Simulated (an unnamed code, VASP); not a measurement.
# CuI (Marshite) in two plane-wave programs, part 2 of 2

Aim: how closely do two programs agree when they are given the same cell, functional and k mesh?

VASP 6.6.1 and the unnamed code.

So far: Set-up; VASP: G0W0 gap, PBE.

The database entry behind the starting cell differs from later determinations by our own check (about 0.15 % long (mineral sample)), so it need not match the best structure at ambient conditions.

In doubt: one-shot GW on d or f shells is unsure, so the values of those runs are not to be relied on.

## (3) the unnamed code: G0W0 gap, PBE

Level of this step: the unnamed code beside VASP: G0W0 on Kohn-Sham DFT, plane waves, PBE, G0W0 (unnamed code).

The unnamed code runs on its default PAW (the set named soft_2) files.

The same cell, functional and mesh now go to the unnamed code, which takes its cutoff from its data sets.

input.yaml reads:

```yaml
crystal:
  lattice:
    - [0.0, 3.0315, 3.0315]
    - [3.0315, 0.0, 3.0315]
    - [3.0315, 3.0315, 0.0]
  atoms:
    - { symbol: Cu, position: [0.25, 0.25, 0.25] }
    - { symbol: I, position: [0.0, 0.0, 0.0] }
hamiltonian:
  xc: pbe
  pseudopotentials: { kind: paw }
kpoints:
  mp_grid: { grid: [4, 4, 4] }
scf:
  occupations: { method: fixed }
gw:
  n_empty_bands: 159
  ecut_chi: 120.0
  qp_bands: [v2, c2]
  qp_kpoints: band_edges
  screening: { model: contour_deformation }
```

Command:

```bash
dft run input.yaml --threads 4 --pin off --max-ram 9216MiB --backend cpu --events-out ev --progress --plain --runs-dir out
```

Numbers of over 12 decimals in the logs are rounded to 6 here.

Log:

```text
Engine: dft, aarch64-unknown-linux-gnu
Pseudopotentials: kind: paw
Pseudopotential: Cu, paw, valence charge 19, recommended cutoff 420 eV (normal), Cu.paw
Pseudopotential: I, paw, valence charge 17, recommended cutoff 420 eV (normal), I.paw
Functional definition: PBE
  parameter kappa = 0.804
  parameter beta = 0.066725
  exchange = pbe_x(kappa = kappa, mu = beta*pi^2/3)
  correlation = pbe_c(beta = beta)
Crystal: 2 atoms, lattice volume = 55.719 Å³
Basis set: ecut = 420 eV, 1067 PW (Γ)
Bands: 22, of which v1, the nominal top of the filled ones, is band 18 counted from 1 (17 counted from 0)
Symmetry: 24 space group operations
Space group: F-43m (ITA 216), of the structure as read, at distance tolerance 3.8e-5 Å
k-points: 8 of 64 (time reversal used)
Non-local potential: Cu, projectors of the file, l = 0: 3, l = 1: 2, l = 2: 3, l = 3: 1
Non-local potential: I, projectors of the file, l = 0: 2, l = 1: 2, l = 2: 2, l = 3: 2
PAW form: soft (Blöchl's): semilocal exchange-correlation on the pseudo side does not see the compensation charge
PAW one-centre angular grid: Cu, 590 points (default); XC on 64 Gauss nodes
PAW one-centre angular grid: I, 590 points (default); XC on 64 Gauss nodes
Initial density: superposition of atomic densities (neutral atoms: chi_scale 0, normalization atom), corrected by the library's trained network
Initial wavefunctions: pseudopotential atomic-orbital guess
Functional: x = pbe(κ = 0.804, μ = 0.219515), c = pbe(β = 0.066725)
SCF iter   1: F=—  HF=-14138.331842 eV  |F-HF|=—  |Δ(HF+E_count)|=         —  Δρ=1.70e-3  dr2=9.33e-4  ethr=1.77e-3  ⟨swp⟩=5.0  Hψ=719  notcnv=0  defer=11
preconditioner: auto → none  [insulator: Δε(μ)=1.133 eV  Ē_g=8.933 eV  n_scr=14 (ndim 8)  ℏωp=21.1 eV  f_vac=0.179  ε∞_Penn≈6.6]
SCF iter   2: F=—  HF=-14138.332143 eV  |F-HF|=—  |Δ(HF+E_count)|=   3.01e-4  Δρ=2.39e-3  dr2=1.97e-3  ethr=2.59e-6  ⟨swp⟩=3.0  Hψ=432  notcnv=0  defer=12
SCF iter   3: F=—  HF=-14138.331666 eV  |F-HF|=—  |Δ(HF+E_count)|=   4.77e-4  Δρ=2.16e-4  dr2=1.70e-5  ethr=2.59e-6  ⟨swp⟩=2.0  Hψ=323  notcnv=0  defer=12
SCF iter   4: F=—  HF=-14138.331683 eV  |F-HF|=—  |Δ(HF+E_count)|=   1.73e-5  Δρ=8.13e-5  dr2=1.52e-6  ethr=4.71e-8  ⟨swp⟩=2.0  Hψ=247  notcnv=0  defer=12
SCF iter   5: F=—  HF=-14138.331691 eV  |F-HF|=—  |Δ(HF+E_count)|=   7.81e-6  Δρ=1.96e-5  dr2=1.11e-7  ethr=4.23e-9  ⟨swp⟩=2.0  Hψ=248  notcnv=0  defer=12
SCF iter   6: F=-14138.331692 eV  HF=-14138.331692 eV  |F-HF|=3.43e-8  |Δ(HF+E_count)|=   6.14e-7  Δρ=3.63e-6  dr2=6.50e-9  ethr=2.78e-10  ⟨swp⟩=6.1  Hψ=630  notcnv=0
SCF 1 converged in 6 iterations: F = -14138.331692 eV  dr2 = 6.50e-9
  greatest PAW one-centre occupation: 1.000 electrons in one spin orbital (limit 2), on the Cu atom at site 0 (counted from 0), in its partial waves of l = 0
NSCF: frozen V_eff on 8 k-points
G₀W₀ screening: q 1/8
G₀W₀ screening: q 2/8 (q-point 5)
G₀W₀ screening: q 3/8 (q-point 6)
G₀W₀ screening: q 4/8 (q-point 2)
G₀W₀ screening: q 5/8 (q-point 4)
G₀W₀ screening: q 6/8 (q-point 8)
G₀W₀ screening: q 7/8 (q-point 3)
G₀W₀ screening: q 8/8 (q-point 7)
G₀W₀ self-energy: k 1/6
G₀W₀ self-energy: k 2/6
G₀W₀ self-energy: k 3/6
G₀W₀ self-energy: k 4/6
G₀W₀ self-energy: k 5/6
G₀W₀ self-energy: k 6/6
NSCF: frozen V_eff on 1 k-points
SCF converged after 6 iterations
Free energy (F): -14138.331692 eV
Harris-Foulkes:  -14138.331692 eV  (|F-HF|=3.43e-8)
Internal energy: -14138.331692 eV  (E = F + TS)
E sigma→0 (E₀):  -14138.331692 eV
Fermi energy:    8.168152 eV
--- Per-component energies (eV) ---
  E_band       = -866.848457
  E_kinetic    = 489.561906
  E_local      = -7623.522030  (includes V_loc(G=0)·N_el)
  E_nonlocal   = 313.961243
  E_hartree    = 3543.703846
  E_xc         = -215.231323
  E_vxc        = -241.041692  (∫ρ·V_xc dr)
  E_paw        = -6492.674180  (= ΣΔE_a)
  E_vpaw       = -893.221270  (= ΣTr[D̂ρ^β])
  E_aug_tail   = 0.000298  (compensation charges beyond the density's cutoff)
  E_ewald      = -4154.131452
  E_smearing   = -0.000000  (= −TS)
  E_closure    = -0.000000  (closes the sum)
  Σ components = -14138.331692   (vs F -14138.331692, Δ=0.00e0)
--- Band table (eV; the first three rows and the last of 8) ---
  k-point 0: bands = [... 14 lower, 6.3142, 8.1682, 8.1682, 8.1682, 9.2866, 13.0372, 13.0372, 13.0372]
  k-point 1: bands = [... 14 lower, 6.3052, 6.8932, 7.7964, 7.7964, 10.4191, 13.5934, 13.5934, 13.6378]
  k-point 2: bands = [... 14 lower, 6.3428, 6.3878, 7.4574, 7.4574, 10.3047, 13.5813, 13.5813, 15.5510]
  k-point 7: bands = [... 14 lower, 6.2657, 6.3973, 6.5665, 6.9083, 12.6499, 12.8188, 14.1741, 14.5533]
--- G₀W₀: contour deformation, 7 samples at zero and on the imaginary axis and 2 off it, 64 q-points, 159 empty bands' worth ---
  eigenvalues of the whole cell's RPA ε∞ on this k-mesh (on a slab, of 1 + 4πα/V) = 9.4182, 9.4182, 9.4182; static W/v taken at q = 0 is 0.106178
  bands read: the sum over 177 bands ends inside a degenerate multiplet in 2 slots, whose members it reads at an even weight; the widest, k=2: bands 177 to 178 (counted from 1) at 1/2 each
  gw.qp_kpoints: band_edges: 6 of 8 stored k-points solved, in 1 pass; an edge of the gap read off the rows below is read off those points alone
    valence top: of the k-points left out ik 5 came nearest to being solved in a further pass, in band 18 (counted from 1, as in the quasiparticle table): it holds the edge there only if its correction is more favourable than any solved in that band by at least 0.681 eV; those differ by 0.051 eV
    conduction bottom: of the k-points left out ik 5 came nearest to being solved in a further pass, in band 19 (counted from 1, as in the quasiparticle table): it holds the edge there only if its correction is more favourable than any solved in that band by at least 2.076 eV; those differ by 0.327 eV
    ik  band        ε_KS         Σx   Σc(E_QP)       V_xc       Z   E_QP_lin       E_QP  E_QP is
     0    17      8.1682   -35.9175     5.5343   -29.8332  0.7020     7.6024     7.6182  root
     0    18      8.1682   -35.9175     5.5343   -29.8332  0.7020     7.6024     7.6182  root
     0    19      9.2866    -8.0614    -4.1603   -12.5033  0.7731     9.5712     9.5681  root
     0    20     13.0372    -6.6460    -4.2713   -11.1429  0.7534    13.2650    13.2627  root
     1    17      7.7964   -36.2722     5.8988   -29.7974  0.6941     7.2023     7.2205  root
     1    18      7.7964   -36.2722     5.8988   -29.7974  0.6941     7.2023     7.2205  root
     1    19     10.4191    -8.1077    -4.2012   -12.6165  0.7667    10.7304    10.7266  root
     1    20     13.5934    -7.1787    -4.3463   -11.7666  0.7455    13.8375    13.8350  root
     2    17      7.4574   -36.5063     6.2272   -29.6781  0.6866     6.8357     6.8565  root
     2    18      7.4574   -36.5063     6.2272   -29.6781  0.6866     6.8357     6.8565  root
     2    19     10.3047    -8.7429    -3.9647   -13.0086  0.7663    10.6093    10.6057  root
     2    20     13.5813    -7.7807    -4.1365   -12.1337  0.7468    13.7998    13.7978  root
     3    17      7.2875   -37.8565     6.6711   -30.5959  0.6779     6.6777     6.6980  root
     3    18      7.2875   -37.8565     6.6711   -30.5959  0.6779     6.6777     6.6980  root
     3    19     11.3652    -9.9749    -4.0530   -14.3993  0.7554    11.7427    11.7365  root
     3    20     11.5544    -6.6479    -3.9039   -10.6259  0.7703    11.6287    11.6285  root
     4    17      6.8961   -41.6042     7.7907   -33.2450  0.6578     6.3082     6.3276  root
     4    18      7.0292   -39.0851     7.1736   -31.3109  0.6683     6.4068     6.4286  root
     4    19     11.3383    -9.3202    -3.7673   -13.3302  0.7614    11.5834    11.5810  root
     4    20     12.7956    -8.6009    -4.2144   -13.0751  0.7486    13.0583    13.0552  root
     6    17      6.6693   -41.6485     8.1035   -32.9531  0.6499     6.0550     6.0774  root
     6    18      6.6693   -41.6485     8.1035   -32.9531  0.6499     6.0550     6.0774  root
     6    19     10.8735    -9.4132    -3.1435   -12.6009  0.7687    10.9177    10.9176  root
     6    20     11.0618   -10.8944    -3.4620   -14.6263  0.7589    11.3344    11.3316  root
```

It took 20 s on 4 threads of Arm Neoverse V2, shared host; peak memory 0.7 GiB; 44 s of CPU time.

Reading the cycles: dr2 is the Hartree energy of the density residual (eV), the measure of convergence; HF is the Harris–Foulkes estimate of the energy, which meets the free energy F at convergence.

## (4) Differences

Known differences besides the potentials themselves: the two programs' PAW sets differ in cores and partial waves; the data sets hold 36 valence electrons in the unnamed code (default PAW (the set named soft_2) files) and 18 in VASP; the cutoff is 420 eV in the unnamed code and 440 eV in VASP; the unnamed code integrates over frequency by contour deformation, VASP on a grid of NOMEGA points. Total energies have different zeros and are not compared.

The two programs side by side:

| quantity | unnamed code | VASP | difference |
| --- | --- | --- | --- |
| G0W0 gap on the mesh (eV) | 1.97 | 2.17 | -0.20 |
| PBE gap under it (eV) | 1.12 | 1.11 | +0.01 |

## (5) Further runs

Further runs change the set-up of one program: the unnamed code's method, potentials or start, or VASP's data sets, cutoff or form of LDA. The table gives the unnamed code less VASP for each quantity, since a change that brings one quantity closer may part another.

| run | G0W0 gap on the mesh (eV) | PBE gap under it (eV) |
| --- | --- | --- |
| as above | -0.20 | 0.0090 |
| unnamed code's larger PAW set (cutoff 1050 eV) | -0.19 | 0.0082 |
| norm-conserving potentials (cutoff 1252 eV) | -0.15 | 0.026 |

Wall times of the further runs, in the table's order: the unnamed code 25 s and the unnamed code 26 s, on 4 threads of Arm Neoverse V2, shared host.

## (6) Results

- difference in G0W0 gap on the mesh (G0W0 gap, PBE): -0.20 eV

In words: The difference in G0W0 gap on the mesh is -0.20 eV (G0W0 gap, PBE), beyond the 0.15 eV picked in this series as the mark of a large difference. G0W0 gap, PBE, norm-conserving potentials (cutoff 1252 eV): the difference in G0W0 gap on the mesh goes from -0.20 to -0.15 eV; the difference in PBE gap under it goes from 0.0090 to 0.026 eV. Such differences can come from data sets, numerical settings and the points named under the comparisons, not from the functional's error against experiment.

## A fault in the set-up: too few frequencies

The run discussed here is from an earlier part, so its input isn't shown above.

VASP gave no warning about it, but the frequency grid of VASP's G0W0 run is coarse. With NOMEGA = 48 and the range left to VASP, the grid reaches 188 eV, and near 10 eV its points lie 0.47 eV apart. A coarse grid also brings a wide broadening, because the default CSHIFT goes as OMEGAMAX/NOMEGA, and that shifts the quasiparticle levels.

The rerun takes more frequencies, sets the end of the grid's dense part (OMEGAMAX), and fixes CSHIFT so that grid and broadening can be tested one at a time. After a fresh ground state and empty bands, the GW step runs with these changes:

```diff
-NOMEGA = 48
+NOMEGA = 384
+MAXMEM = 1400
+OMEGAMAX = 30
+CSHIFT = 0.2
```

MAXMEM only caps each rank's memory. Started by `mpirun -np 8 vasp_std`, it gives these band edges in OUTCAR:

```text
 k-point   1 :       0.0000    0.0000    0.0000
  band No.  KS-energies  QP-energies   sigma(KS)   V_xc(KS)     V^pw_x(r,r')   Z            occupation Imag(sigma)
    ...
      9       3.9764       3.2923     -17.9765     -16.9944     -23.0782       0.6966       2.0000       0.0615
     10       5.0859       5.4137      -8.8891      -9.3168      -4.9214       0.7665       0.0000      -0.0553
```

The series that tests it:

| run | NOMEGA | OMEGAMAX (eV) | CSHIFT (eV) | spacing near 10 eV (eV) | gap (eV) |
| --- | --- | --- | --- | --- | --- |
| first run | 48 | default | default | 0.47 | 2.165 |
| the same again | 48 | default | default | 0.47 | 2.165 |
| test | 192 | 30 | 0.4 | 0.30 | 2.171 |
| test | 192 | 30 | 0.2 | 0.30 | 2.121 |
| rerun | 384 | 30 | 0.2 | 0.15 | 2.121 |
| test | 384 | 30 | 0.1 | 0.15 | 2.105 |

Doubling the grid from 192 to 384 points moves the gap by under 1 meV. Halving the broadening from 0.4 to 0.2 eV moves it by 49 meV, and halving it again by 17 meV. The rerun is thus converged in the frequency integration to about 0.04 eV. Differences are taken before rounding. The first run was on 8 MPI ranks of Intel Xeon 6975P-C (Granite Rapids), shared host. The new runs used another build of VASP 6.6.1, on 8 MPI ranks of AMD EPYC (Zen 5) in a virtual machine, shared host.

The quasiparticle gap on this mesh is 2.12 eV, not 2.17 eV: the first grid put it 0.04 eV (2 %) too high. The GW correction to the starting gap is +1.01 eV in place of +1.06 eV. Any other number that rests on VASP's first quasiparticle levels is still that of the coarse grid. The reruns keep the bands, response cutoff and k mesh of the first, so they say nothing about convergence in those.

Beside the unnamed code, whose run is unchanged:

| quantity (eV) | unnamed code | VASP, first | VASP, rerun | difference, first | difference, rerun |
| --- | --- | --- | --- | --- | --- |
| G0W0 gap | 1.97 | 2.17 | 2.12 | -0.20 | -0.15 |

The two programs' G0W0 gaps were 0.20 eV apart, and now are 0.15 eV apart. Part of the first difference came from VASP's frequency grid.

[Lines on the potential files, build, host, timing and source positions are cut from VASP's logs without a mark.]

[Logs are printed without paths, hosts, clocks, repeated set-up lines and the standing remarks that a program may print on its own settings, such as how far it seeks lower states.]

[Hosts, paths, dates, database ids (printed as entryN), source tags and the programs' standing remarks are cut or masked in the printed files.]
